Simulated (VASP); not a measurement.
Runs of VASP 6.6.1 on MgO (Periclase). The structure is that of space group Fm-3m (No. 225), or close to it. The cells are those of the table. 

| task | level | potentials or basis | cell | k mesh | cutoff (eV) | smearing | second run | gap on the mesh (eV) | pressure (GPa) |
| --- | --- | --- | --- | --- | --- | --- | --- | --- | --- |
| single point | PBEsol | VASP PAW PBE potentials, release 64 (Mg, O) | a = 2.869 Å, angles 60.0°, 2 atoms | 10 × 10 × 10 | 600 | gaussian 0.01 eV | - | 5.80 | 22.1 |
| single point | LDA | VASP PAW LDA potentials, release 64 (Mg_sv, O) | a = 2.980 Å, angles 60.0°, 2 atoms | 10 × 10 × 10 | 600 | gaussian 0.02 eV | valence_matched | (b) | -6.0 |
| single point | PBEsol | VASP PAW PBE potentials, release 64 (Mg, O) | a = 2.915 Å, angles 60.0°, 2 atoms | 10 × 10 × 10 | 600 | gaussian 0.02 eV | - | 5.29 | 11.4 |
| single point | PBEsol | VASP PAW PBE potentials, release 64 (Mg, O) | a = 2.980 Å, angles 60.0°, 2 atoms | 6 × 6 × 6 | 520 | gaussian 0.02 eV | - | 4.62 | -0.5 |
| single point | PBEsol | VASP PAW PBE potentials, release 64 (Mg, O) | a = 2.980 Å, angles 60.0°, 2 atoms | 10 × 10 × 10 | 520 | gaussian 0.02 eV | - | 4.62 | -0.5 |
| relaxation of cell and atoms | PBEsol | VASP PAW PBE potentials, release 64 (Mg, O) | relaxed to 22.6 GPa from a = 2.982 Å, angles 60.0°, 2 atoms | 8 × 8 × 8 | 600 | gaussian 0.1 eV | - | (a) | 22.3 |
| single point | PBEsol | VASP PAW PBE potentials, release 64 (Mg, O) | a = 2.915 Å, angles 60.0°, 2 atoms | 10 × 10 × 10 | 520 | gaussian 0.01 eV | - | 5.29 | 11.6 |

Alike in all rows: no spin polarisation.

Task: Estimate the missing entries.

Result: (a) 5.81; (b) 4.67.

Caveats: some runs use coarse meshes; the PAW data sets were made with another functional, which shifts forces and pressure a little (some runs); the cutoff is under 1.25 times the usual one of these potentials, so pressure, stress and relaxed cells hold a basis-set (Pulay) error (some runs); the cell is relaxed towards a set pressure, so the enthalpy falls and the energy may rise (some runs).

The runs don't all hold the same shells in valence.

Follow-up:

There is a fault in the input of one of the VASP runs behind these results (MgO, LDA, 10×10×10 mesh, Mg_sv). ENCUT = 600 eV leaves little margin over the default cutoff (ENMAX) of the Mg_sv potential. An incomplete basis shows most in the stress, where it acts as a false pressure (Pulay stress), and so also in a relaxed cell. The usual choice for stresses is about 1.3 times the largest ENMAX.

The run was repeated with this line in the INCAR, and nothing else changed:

```
ENCUT = 650
```

|  | first run | second run |
| --- | --- | --- |
| pressure (GPa) | -6.01 | -6.38 |
| gap on the k mesh (eV) | 4.67 | 4.66 |

With the change the pressure falls by 0.37 GPa. As far as this setting goes, the second run's values are the better ones. The other settings and the input cell are as before, and weren't tested.

Both runs used VASP 6.6.1, the later one in a build with local bug fixes that don't change this comparison. The second took 5.4 s on one core of an Intel Xeon 6975P-C, on a shared host.

The runs were launched with:

```sh
mpirun -np 1 vasp_std > vasp.out
```
